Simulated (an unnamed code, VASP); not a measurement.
# TiTe2 in two plane-wave programs

One calculation is typed for both programs; each brings its own data sets. How far apart do they land? The cell is taken from a series of runs on this material, whose earlier steps may have relaxed, scaled, displaced or heated it; both programs get it as it stands.

Calculated with the unnamed code; plane waves, with VASP 6.6.1 beside it; PBE.

## 1. The starting structure

The cell holds 3 atoms: 1 Ti and 2 Te. Cell: a = 3.867 Å, b = 3.782 Å, c = 30.424 Å, α = 90.0°, β = 90.0°, γ = 120.7°. Vacuum lies along c.

## 2. The unnamed code: zone-centre phonons, PBE, pair 1

The unnamed code runs on its PAW soft_1 files.

Second derivatives magnify differences that forces hide, and they need a tight electronic threshold.

Contents of input.yaml:

```yaml
crystal:
  lattice:
    - [3.8666075413, 0.0, 0.0]
    - [-1.9333037706, 3.2510488906, 0.0]
    - [0.0, 0.0, 30.424]
  atoms:
    - { symbol: Ti, position: [0.0, 0.0, 0.328687878] }
    - { symbol: Te, position: [0.3357516009, 0.6715032018, 0.3851292806] }
    - { symbol: Te, position: [0.6642483991, 0.3284967982, 0.2722464754] }
  periodic: [true, true, false]
kpoints:
  mp_grid: { grid: [12, 12, 1] }
hamiltonian:
  xc: pbe
  pseudopotentials: { kind: paw, paw: { folder: soft_1 } }
scf:
  occupations: { method: methfessel_paxton, width: 0.2 }
output:
  eigenvalues: true
phonons:
  method: dfpt
```

Command:

```console
$ dft run input.yaml --threads 8 --pin off --max-ram 16384MiB --backend cpu --events-out ev --progress --plain --runs-dir out
```

Numbers of over 12 decimals in the logs are rounded to 6 here.

Log:

```text
Warning: crystal.symmetry: narrowed to the stabiliser of the run's FFT grids — unitary ops 4 → 2. A phonons.method: dfpt run fills in the rows of the dynamical matrix that it does not solve by its symmetry operations, which is exact only for operations that map its FFT grids onto themselves: filled in by any other, the frequencies could depend on the order in which like atoms are typed, or, by more than the grids' own error, on where the crystal sits among the grids' points. Excluded: 2 operations. The run can therefore solve more perturbations, solve them on more k-points, or both, and cost more. [rest of the remark cut]
Engine: dft, x86_64-unknown-linux-gnu
Pseudopotentials: kind: paw
Pseudopotential: Ti, paw, valence charge 12, recommended cutoff 420 eV (normal), soft_1/Ti.paw
Pseudopotential: Te, paw, valence charge 16, recommended cutoff 420 eV (normal), soft_1/Te.paw
Functional definition: PBE
  parameter kappa = 0.804
  parameter beta = 0.066725
  exchange = pbe_x(kappa = kappa, mu = beta*pi^2/3)
  correlation = pbe_c(beta = beta)
Crystal: 3 atoms, lattice volume = 382.446 Å³
Basis set: ecut = 420 eV, 7485 PW (Γ), exchange–correlation on 54×54×432 points (8 copies of the dense FFT grid, shifted against one another)
Bands: 27, of which v1, the nominal top of the filled ones, is band 22 counted from 1 (21 counted from 0)
Symmetry: 4 space group operations
k-points: 43 of 144 (irreducible under 2 space group operations, time reversal used)
Non-local potential: Ti, projectors of the file, l = 0: 3, l = 1: 2, l = 2: 3, l = 3: 1
Non-local potential: Te, projectors of the file, l = 0: 2, l = 1: 2, l = 2: 2, l = 3: 1
PAW form: soft (Blöchl's): semilocal exchange-correlation on the pseudo side does not see the compensation charge
PAW one-centre angular grid: Ti, 590 points (default); XC on 64 Gauss nodes
PAW one-centre angular grid: Te, 590 points (default); XC on 64 Gauss nodes
Initial density: superposition of atomic densities (neutral atoms: chi_scale 0, normalization atom)
Initial wavefunctions: pseudopotential atomic-orbital guess
Functional: x = pbe(κ = 0.804, μ = 0.219515), c = pbe(β = 0.066725)
iter 1 solved again at ethr=2.83e-3 eV; its pass at ethr=3.10e-3 eV (dr2=1.25e0 eV) is discarded
SCF iter   1: F=—  HF=-16462.110998 eV  |F-HF|=—  |Δ(HF+E_count)|=         —  Δρ=1.38e-2  dr2=1.24e0  ethr=2.83e-3  ⟨swp⟩=1.4  Hψ=9104  notcnv=0
preconditioner: auto → LDOS  [metal: Δε(μ)=0.016 eV  Ē_g=6.168 eV  σ=0.200 eV  W_gap=0.07  n_scr=30 (ndim 8)  ℏωp=7.6 eV  f_vac=0.745  D(μ)=1.08/eV (n_scr^D=6)  β→1.0]
SCF iter   2: F=—  HF=-16462.368513 eV  |F-HF|=—  |Δ(HF+E_count)|=   2.58e-1  S|Δr|=    0.00e0  Δρ=1.08e-2  dr2=2.81e0  ethr=2.82e-3  ⟨swp⟩=4.6  Hψ=3076  notcnv=0
SCF iter   3: F=—  HF=-16461.847490 eV  |F-HF|=—  |Δ(HF+E_count)|=   5.21e-1  S|Δr|=    0.00e0  Δρ=3.89e-3  dr2=1.47e-1  ethr=2.82e-3  ⟨swp⟩=4.0  Hψ=2938  notcnv=0
SCF iter   4: F=—  HF=-16461.839299 eV  |F-HF|=—  |Δ(HF+E_count)|=   8.19e-3  S|Δr|=    0.00e0  Δρ=2.02e-3  dr2=2.46e-2  ethr=3.33e-4  ⟨swp⟩=2.4  Hψ=1743  notcnv=0
SCF iter   5: F=—  HF=-16461.836002 eV  |F-HF|=—  |Δ(HF+E_count)|=   3.30e-3  S|Δr|=    0.00e0  Δρ=4.93e-4  dr2=1.25e-3  ethr=5.59e-5  ⟨swp⟩=2.5  Hψ=1556  notcnv=0
SCF iter   6: F=—  HF=-16461.835854 eV  |F-HF|=—  |Δ(HF+E_count)|=   1.48e-4  S|Δr|=    0.00e0  Δρ=1.04e-4  dr2=6.34e-5  ethr=2.85e-6  ⟨swp⟩=3.2  Hψ=2370  notcnv=0
SCF iter   7: F=—  HF=-16461.835871 eV  |F-HF|=—  |Δ(HF+E_count)|=   1.66e-5  S|Δr|=    0.00e0  Δρ=2.23e-5  dr2=1.93e-6  ethr=1.44e-7  ⟨swp⟩=2.7  Hψ=2262  notcnv=0
SCF iter   8: F=—  HF=-16461.835941 eV  |F-HF|=—  |Δ(HF+E_count)|=   7.05e-5  S|Δr|=    0.00e0  Δρ=4.78e-6  dr2=2.69e-7  ethr=4.38e-9  ⟨swp⟩=3.6  Hψ=2505  notcnv=0
SCF iter   9: F=—  HF=-16461.835942 eV  |F-HF|=—  |Δ(HF+E_count)|=   1.19e-7  S|Δr|=    0.00e0  Δρ=5.95e-7  dr2=3.58e-9  ethr=6.10e-10  ⟨swp⟩=2.0  Hψ=1439  notcnv=0
SCF iter  10: F=—  HF=-16461.835942 eV  |F-HF|=—  |Δ(HF+E_count)|=   9.11e-9  S|Δr|=    0.00e0  Δρ=1.70e-7  dr2=2.44e-10  ethr=8.14e-12  ⟨swp⟩=3.7  Hψ=2625  notcnv=0
SCF iter  11: F=—  HF=-16461.835942 eV  |F-HF|=—  |Δ(HF+E_count)|=  2.69e-10  S|Δr|=    0.00e0  Δρ=5.15e-8  dr2=1.37e-11  ethr=1.00e-12  ⟨swp⟩=3.5  Hψ=2372  notcnv=0
SCF iter  12: F=-16461.835942 eV  HF=-16461.835942 eV  |F-HF|=7.28e-11  |Δ(HF+E_count)|=   1.73e-9  S|Δr|=    0.00e0  Δρ=1.34e-8  dr2=1.14e-12  ethr=1.00e-12  ⟨swp⟩=13.7  Hψ=8243  notcnv=0
SCF 1 converged in 12 iterations: F = -16461.835942 eV  dr2 = 1.14e-12
  greatest PAW one-centre occupation: 0.999 electrons in one spin orbital (limit 2), on the Ti atom at site 0 (counted from 0), in its partial waves of l = 0
DFPT response loops at Γ: preconditioner auto → none (partly filled bands, converged f_vac=0.752); β = 0.50; Broyden in place of MSR1
SCF converged after 12 iterations
Stability not checked: this state was not tested for a lower state beside it, because cold or Methfessel-Paxton smearing, or corrected tetrahedra, fill the levels in a way that the test cannot read (fill_not_monotonic; see scf.lower_state_search)
Free energy (F): -16461.835942 eV
Harris-Foulkes:  -16461.835942 eV  (|F-HF|=7.28e-11)
Internal energy: -16461.839554 eV  (E = F + TS)
E sigma→0 (E₀):  -16461.836845 eV
Entropy (-TS):   0.003612 eV (1.204 meV/atom)
Fermi energy:    -4.892541 eV
--- Per-component energies (eV) ---
  E_band       = -1330.217749
  E_kinetic    = 622.416114
  E_local      = -85311.055538  (includes V_loc(G=0)·N_el)
  E_nonlocal   = 193.121876
  E_hartree    = 42240.201273
  E_xc         = -359.856404
  E_vxc        = -347.672437  (∫ρ·V_xc dr)
  E_paw        = -10385.648069  (= ΣΔE_a)
  E_vpaw       = -967.430330  (= ΣTr[D̂ρ^β])
  E_aug_tail   = 0.000105  (compensation charges beyond the density's cutoff)
  E_ewald      = 36538.981089
  E_smearing   = 0.003612  (= −TS)
  E_closure    = 0.000000  (closes the sum)
  Σ components = -16461.835942   (vs F -16461.835942, Δ=0.00e0)
--- Band table (eV; the first three rows and the last of 43) ---
  k-point 0: bands = [... 18 lower, -6.3903, -6.1673, -4.5742, -4.4802, -4.3479, -4.0195, -3.8044, -1.6814, ... 1 higher]
  k-point 1: bands = [... 18 lower, -6.5396, -5.8719, -4.9213, -4.8492, -4.4127, -3.8196, -3.7885, -2.0256, ... 1 higher]
  k-point 2: bands = [... 18 lower, -6.5310, -6.0211, -5.6591, -5.2629, -4.5065, -3.7145, -3.6322, -2.6002, ... 1 higher]
  k-point 42: bands = [... 18 lower, -7.5608, -7.1666, -7.0733, -6.4367, -4.0527, -3.7883, -3.7289, -2.9065, ... 1 higher]
--- Phonons (Γ-DFPT): 9 representative perturbations + reference, on 43 of 144 k-points (Σ response iterations 42) ---
  ASR residual: 5.856e-5 → 0.000e0 eV/Å²; symmetrization residual: 2.509e-5 eV/Å²
  The last average, over the group as it would stand without the narrowing to the FFT grids, took up to 5.000e-6 eV/Å² of the zone centre's force constants
  ASR residual per site (eV/Å²): 5.86e-5 2.94e-5 2.72e-5
  Γ frequencies (cm⁻¹): 0.00 0.00 0.00 92.04 92.64 131.90 139.90 144.10 252.29
  non-analytic LO–TO correction: not included (Born effective charges unavailable; polar crystals: no LO–TO splitting at Γ)
```

It took 27 s on 8 threads of AMD EPYC 9B45 (Zen 5), shared host; peak memory 2.1 GiB.

In the SCF lines HF is the Harris–Foulkes energy and dr2 the Hartree energy of the density residual, in eV; the loop may stop once dr2 is under the threshold and the program's other checks hold. Hψ counts applications of the Hamiltonian.

(Part 1 of 3 ends here.)

[Lines on the potential files, build, host, timing and source positions are cut from VASP's logs without a mark.]

[Logs are printed without paths, hosts, clocks, repeated set-up lines and the standing remarks that a program may print on its own settings, such as how far it seeks lower states.]

[Hosts, paths, dates, database ids (printed as entryN), source tags and the programs' standing remarks are cut or masked in the printed files.]

[VASP runs that did not converge can be left out without a line of their own.]
